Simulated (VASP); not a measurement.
# TePt3W (Pm-3m) in VASP: notebook, part 2 of 2

VASP 6.6.1.

## 3. Relaxation of cell and atoms, PBE

This run uses another cell than the first one, of 18.10 Å³/atom, 0.784 times its volume.

File INCAR:

```
SYSTEM = TePt3W
  ALGO = Normal
  EDIFF = 1E-7
  EDIFFG = -0.04
  ENCUT = 600
  GGA = PE
  IBRION = 2
  ISIF = 3
  ISMEAR = 0
  LASPH = .True.
  LCHARG = .False.
  LREAL = .False.
  LWAVE = .False.
  NELM = 100
  NSW = 90
  PREC = Accurate
  SIGMA = 0.1
```

File KPOINTS:

```
k-points
0
Gamma
  4 4 4
  0 0 0
```

File POSCAR:

```
TePt3W
1.0
    4.4900257200      0.0000000000      0.0000000000
    0.0000000000      4.4900257200      0.0000000000
    0.0000000000      0.0000000000      4.4900257200
Te Pt W
1 3 1
Direct
    0.0000000000      0.0000000000      0.0000000000
    0.0000000000      0.5000000000      0.5000000000
    0.5000000000      0.0000000000      0.5000000000
    0.5000000000      0.5000000000      0.0000000000
    0.5000000000      0.5000000000      0.5000000000
```

Potentials or basis: VASP PAW PBE potentials, release 64 (Te, Pt, W_sv).

Run with:

```
> cat potpaw_PBE.64/Te/POTCAR potpaw_PBE.64/Pt/POTCAR potpaw_PBE.64/W_sv/POTCAR > POTCAR
> mpirun -np 1 vasp_std > vasp.out
```

OUTCAR:

```text
SYSTEM = TePt3W
   EDIFF = 1E-7
   EDIFFG = -0.04
   ENCUT = 600
   GGA = PE
   IBRION = 2
   ISIF = 3
   ISMEAR = 0
   LASPH = .True.
   LREAL = .False.
   NELM = 100
   NSW = 90
   PREC = Accurate

 ion  position               nearest neighbor table
   1  0.000  0.000  0.000-   2 3.17   3 3.17   4 3.17   2 3.17   3 3.17   2 3.17   4 3.17   2 3.17
                             3 3.17   4 3.17   3 3.17   4 3.17
   2  0.000  0.500  0.500-   5 2.25   5 2.25   4 3.17   1 3.17   1 3.17   4 3.17   1 3.17   3 3.17
                             1 3.17   3 3.17   4 3.17   3 3.17   4 3.17   3 3.17
   3  0.500  0.000  0.500-   5 2.25   5 2.25   4 3.17   1 3.17   1 3.17   4 3.17   2 3.17   4 3.17
                             2 3.17   4 3.17   1 3.17   2 3.17   1 3.17   2 3.17
   4  0.500  0.500  0.000-   5 2.25   5 2.25   3 3.17   1 3.17   2 3.17   3 3.17   2 3.17   1 3.17
                             3 3.17   3 3.17   1 3.17   2 3.17   2 3.17   1 3.17
   5  0.500  0.500  0.500-   2 2.25   3 2.25   4 2.25   4 2.25   3 2.25   2 2.25

  LATTYP: Found a simple cubic cell.
 ALAT       =     4.4900257200

  Lattice vectors:

 A1 = (   4.4900257200,   0.0000000000,   0.0000000000)
 A2 = (   0.0000000000,   4.4900257200,   0.0000000000)
 A3 = (   0.0000000000,   0.0000000000,   4.4900257200)

Analysis of symmetry for initial positions (statically):
=====================================================================
 Subroutine PRICEL returns:
 Original cell was already a primitive cell.

 Routine SETGRP: Setting up the symmetry group for a
 simple cubic supercell.

 Subroutine GETGRP returns: Found 48 space group operations
 (whereof 48 operations were pure point group operations)
 out of a pool of 48 trial point group operations.

The static configuration has the point symmetry O_h .

Analysis of symmetry for dynamics (positions and initial velocities):
=====================================================================
 Subroutine PRICEL returns:
 Original cell was already a primitive cell.

 Routine SETGRP: Setting up the symmetry group for a
 simple cubic supercell.

 Subroutine GETGRP returns: Found 48 space group operations
 (whereof 48 operations were pure point group operations)
 out of a pool of 48 trial point group operations.

The dynamic configuration has the point symmetry O_h .

 Subroutine INISYM returns: Found 48 space group operations
 (whereof 48 operations are pure point group operations),
 and found     1 'primitive' translations

----------------------------------------------------------------------------------------

                                     Primitive cell

  volume of cell :      90.5204

  direct lattice vectors                    reciprocal lattice vectors
     4.490025720  0.000000000  0.000000000     0.222715873  0.000000000  0.000000000
     0.000000000  4.490025720  0.000000000     0.000000000  0.222715873  0.000000000
     0.000000000  0.000000000  4.490025720     0.000000000  0.000000000  0.222715873

  length of vectors
     4.490025720  4.490025720  4.490025720     0.222715873  0.222715873  0.222715873

  position of ions in fractional coordinates (direct lattice)
     0.000000000  0.000000000  0.000000000
     0.000000000  0.500000000  0.500000000
     0.500000000  0.000000000  0.500000000
     0.500000000  0.500000000  0.000000000
     0.500000000  0.500000000  0.500000000

  ion indices of the primitive-cell ions
   primitive index   ion index
                 1           1
                 2           2
                 3           3
                 4           4
                 5           5

----------------------------------------------------------------------------------------

 KPOINTS: k-points

Automatic generation of k-mesh.
 Grid dimensions read from file:
 generate k-points for:    4    4    4

 Generating k-lattice:

  Cartesian coordinates                     Fractional coordinates (reciprocal lattice)
     0.055678968  0.000000000  0.000000000     0.250000000  0.000000000  0.000000000
     0.000000000  0.055678968  0.000000000     0.000000000  0.250000000  0.000000000
     0.000000000  0.000000000  0.055678968     0.000000000  0.000000000  0.250000000

  Length of vectors
     0.055678968  0.055678968  0.055678968

  Shift w.r.t. Gamma in fractional coordinates (k-lattice)
     0.000000000  0.000000000  0.000000000

 Subroutine IBZKPT returns following result:
 ===========================================

 Found     10 irreducible k-points:

 Following reciprocal coordinates:
            Coordinates               Weight
  0.000000  0.000000  0.000000      1.000000
  0.250000  0.000000  0.000000      6.000000
  0.500000  0.000000  0.000000      3.000000
  0.250000  0.250000  0.000000     12.000000
  0.500000  0.250000  0.000000     12.000000
  0.500000  0.500000  0.000000      3.000000
  0.250000  0.250000  0.250000      8.000000
  0.500000  0.250000  0.250000     12.000000
  0.500000  0.500000  0.250000      6.000000
  0.500000  0.500000  0.500000      1.000000
   k-points           NKPTS =     10   k-points in BZ     NKDIM =     10   number of bands    NBANDS=     30
   number of dos      NEDOS =    301   number of ions     NIONS =      5
   total plane-waves  NPLWV =  46656
   dimension x,y,z NGX =    36 NGY =   36 NGZ =   36
   dimension x,y,z NGXF=    72 NGYF=   72 NGZF=   72
   ions per type =               1   3   1
   NGX,Y,Z   is equivalent  to a cutoff of  13.33, 13.33, 13.33 a.u.
   NGXF,Y,Z  is equivalent  to a cutoff of  26.66, 26.66, 26.66 a.u.
 SYSTEM =  TePt3W
   PREC   = accura    normal or accurate (medium, high low for compatibility)
   ISTART =      0    job   : 0-new  1-cont  2-samecut
   ICHARG =      2    charge: 1-file 2-atom 10-const
   ISPIN  =      1    spin polarized calculation?
   LNONCOLLINEAR =      F non collinear calculations
   LSORBIT =      F    spin-orbit coupling
   LASPH  =      T    aspherical Exc in radial PAW
   ENCUT  =  600.0 eV  44.10 Ry    6.64 a.u.   8.97  8.97  8.97*2*pi/ulx,y,z
   NELM   =    100;   NELMIN=  2; NELMDL= -5     # of ELM steps
   EDIFF  = 0.1E-06   stopping-criterion for ELM
   LREAL  =      F    real-space projection
   EDIFFG = -.4E-01   stopping-criterion for IOM
   NSW    =     90    number of steps for IOM
   IBRION =      2    ionic relax: 0-MD 1-quasi-New 2-CG
   NFREE  =      1    steps in history (QN), initial steepest desc. (CG)
   ISIF   =      3    stress and relaxation
   ISYM   =      2    0-nonsym 1-usesym 2-fastsym
   POTIM  = 0.5000    time-step for ionic-motion
   TEBEG  =    0.0;   TEEND  =   0.0 temperature during run
   PSTRESS=    0.0 pullay stress
   NELECT =      50.0000    total number of electrons
   NUPDOWN=      -1.0000    fix difference up-down
   EMIN   =  10.00;   EMAX   =-10.00  energy-range for DOS
   EFERMI =   0.00;   METHOD = LEGACY
   ISMEAR =     0;   SIGMA  =   0.10  broadening in eV -4-tet -1-fermi 0-gaus
   EFERMI_NEDOS =   21; number of points for ismear=-14 and -15
   IALGO  =     38    algorithm
   IMIX   =      4    mixing-type and parameters
     AMIX     =   0.40;   BMIX     =  1.00
     AMIX_MAG =   1.60;   BMIX_MAG =  1.00
  volume/ion in A,a.u.               =      18.10       122.17
  Fermi-wavevector in a.u.,A,eV,Ry     =   1.343227  2.538331 24.548422  1.804258
  Thomas-Fermi vector in A             =   2.471318
   LORBIT       =      0    0 simple, 1 ext, 2 COOP (PROOUT), +10 PAW based schemes
   GGA     = PE    functional components
   LHFCALC =     F    Hartree Fock is set to
   AEXX    =    0.0000 exact exchange contribution
   IVDW    =     0    specifies the selected vdW correction
   LEPSILON=     F    determine dielectric tensor
   LRPA    =     F    only Hartree local field effects (RPA)
 conjugate gradient relaxation of ions
 non-spin polarized calculation
 Gauss-broadening in eV      SIGMA  =   0.10
  energy-cutoff  :      600.00
  volume of cell :       90.52
 maximum number of plane-waves:      3050
 NGX is ok and might be reduce to    36
   NGX = 17   NGY = 17   NGZ = 17

--------------------------------------- Ionic step        1  -------------------------------------------

 number of electron      50.0000008 magnetization

 Free energy of the ion-electron system (eV)
  ---------------------------------------------------
  ext. energy  EPLUGINS =         0.00000000
  ---------------------------------------------------
  free energy    TOTEN  =       -25.77235496 eV

  energy without entropy =      -25.75648740  energy(sigma->0) =      -25.76442118

 E-fermi :  10.3737     XC(G=0): -12.2398

 val. band max:       10.3157578516   @ k =   0.5000   0.2500   0.0000
 cond. band min:      10.3898840542   @ k =   0.5000   0.5000   0.5000
 fundamental gap:      0.0741262026
 Fermi energy:        10.3737167661

 k-point     1 :       0.0000    0.0000    0.0000
  band No.  band energies     occupation
      1     -63.8205      2.00000
      2     -28.3232      2.00000
      3     -28.3232      2.00000
      4     -28.3232      2.00000
      5      -2.3696      2.00000
      6       2.1609      2.00000
[... 809 lines left out ...]
  energy  without entropy=      -29.1245324989  energy(sigma->0) =      -29.13426159

--------------------------------------- Ionic step        5  -------------------------------------------

 number of electron      49.9999992 magnetization

 Free energy of the ion-electron system (eV)
  ---------------------------------------------------
  ext. energy  EPLUGINS =         0.00000000
  ---------------------------------------------------
  free energy    TOTEN  =       -29.15523784 eV

  energy without entropy =      -29.13717124  energy(sigma->0) =      -29.14620454

 E-fermi :   6.7563     XC(G=0): -10.9390

 val. band max:        6.6865526723   @ k =   0.5000   0.2500   0.0000
 cond. band min:       6.8065517437   @ k =   0.5000   0.0000   0.0000
 fundamental gap:      0.1199990714
 Fermi energy:         6.7563141010

 k-point     1 :       0.0000    0.0000    0.0000
  band No.  band energies     occupation
      1     -67.7190      2.00000
      2     -31.9849      2.00000
      3     -31.9849      2.00000
      4     -31.9849      2.00000
      5      -4.6411      2.00000
      6      -0.4988      2.00000
[... 351 lines left out ...]
  FREE ENERGIE OF THE ION-ELECTRON SYSTEM (eV)
  ---------------------------------------------------
  free  energy   TOTEN  =       -29.1552378351 eV

  energy  without entropy=      -29.1371712362  energy(sigma->0) =      -29.14620454

 reached required accuracy - stopping structural energy minimisation
```

CONTCAR:

```text
TePt3W
   1.00000000000000
     4.8745776346966059   -0.0000000000000000   -0.0000000000000000
     0.0000000000000000    4.8745776346966059    0.0000000000000000
    -0.0000000000000000   -0.0000000000000000    4.8745776346966059
  Te              Pt              W
     1     3     1
Direct
     0.0000000000000000    0.0000000000000000    0.0000000000000000
     0.0000000000000000    0.5000000000000000    0.5000000000000000
     0.5000000000000000    0.0000000000000000    0.5000000000000000
     0.5000000000000000    0.5000000000000000    0.0000000000000000
     0.5000000000000000    0.5000000000000000    0.5000000000000000

  0.00000000E+00  0.00000000E+00  0.00000000E+00
  0.00000000E+00  0.00000000E+00  0.00000000E+00
  0.00000000E+00  0.00000000E+00  0.00000000E+00
  0.00000000E+00  0.00000000E+00  0.00000000E+00
  0.00000000E+00  0.00000000E+00  0.00000000E+00
```

It took 2.9 min on 1 thread of AMD EPYC 7R43 (Zen 3), shared host; peak memory 0.2 GiB.

Results:

```
Free energy                            : -29.1552 eV
Relaxed volume                         : 23.17 Å³/atom
Relaxed cell                           : a = 4.875 Å, b = 4.875 Å, c = 4.875 Å, α = 90.00°, β = 90.00°, γ = 90.00°
Space group after relaxing (to 0.05 Å) : Pm-3m (No. 221)
Energy gained by relaxing              : 676.6 meV/atom
Ionic steps                            : 5
Pressure after relaxing                : 0.1 GPa
```

The path:
| step | energy change (eV) | largest force (eV/Å) | pressure (GPa) | volume (Å³) |
| --- | --- | --- | --- | --- |
| 1 | 0.0000 | 0.0000 | 54.61 | 90.52 |
| 2 | 3.8456 | 0.0000 | -16.13 | 197.82 |
| 3 | -3.2909 | 0.0000 | -5.02 | 121.50 |
| 4 | -3.3716 | 0.0000 | -1.87 | 117.79 |
| 5 | -3.3829 | 0.0000 | 0.07 | 115.83 |

Final structure:
```yaml
crystal:
  lattice:
    - [4.87458, 0.00000, 0.00000]
    - [0.00000, 4.87458, 0.00000]
    - [0.00000, 0.00000, 4.87458]
  atoms:
    - { symbol: Te, position: [0.00000, 0.00000, 0.00000] }
    - { symbol: Pt, position: [0.00000, 0.50000, 0.50000] }
    - { symbol: Pt, position: [0.50000, 0.00000, 0.50000] }
    - { symbol: Pt, position: [0.50000, 0.50000, 0.00000] }
    - { symbol: W, position: [0.50000, 0.50000, 0.50000] }
```

Caveat: the volume moved by over 15 % at a fixed basis, so the end points are rough; the bands computed are all filled at some k points, so no gap is given; spin-orbit coupling is left out, which moves the levels of the heavy elements.

Checking the settings:

There is a warning in the output of one of the VASP runs behind these results (TePt3W, PBE, 4×4×4 mesh):

```
Your highest band is occupied at some k-points! Unless you are
performing a calculation for an insulator or semiconductor, without
unoccupied bands, you have included TOO FEW BANDS!! Please increase
the parameter NBANDS in file INCAR to ensure that the highest band
is unoccupied at all k-points. It is always recommended to include
a few unoccupied bands to accelerate the convergence of
molecular-dynamics runs (even for insulators or semiconductors),
since the presence of unoccupied bands improves wavefunction
prediction and helps to suppress 'band-crossings'.
```

With 30 bands the highest one wasn't always empty. A run without an empty band can't tell whether further states should be occupied, and if they should, its results are off.

The run was repeated with this line in the INCAR, and nothing else changed:

```
NBANDS = 42
```

The warning no longer appears.

|  | first run | second run |
| --- | --- | --- |
| energy per atom, σ → 0 (eV) | -5.8292 | -5.8320 |
| relaxed volume per atom (Å³) | 23.17 | 23.16 |
| relaxed length of the first cell vector (Å) | 4.875 | 4.874 |

With the change the energy per atom falls by 0.0028 eV. As far as this setting goes, the second run's values are the better ones. But the second run ends far from its input cell, whose plane waves it kept, so it should be relaxed again from there. The other settings and the input cell are as before, and weren't tested.

Both runs used VASP 6.6.1, the later one in a build with local bug fixes that don't change this comparison. The second took 214 s on one core of an Intel Xeon Platinum 8375C, on a shared host.
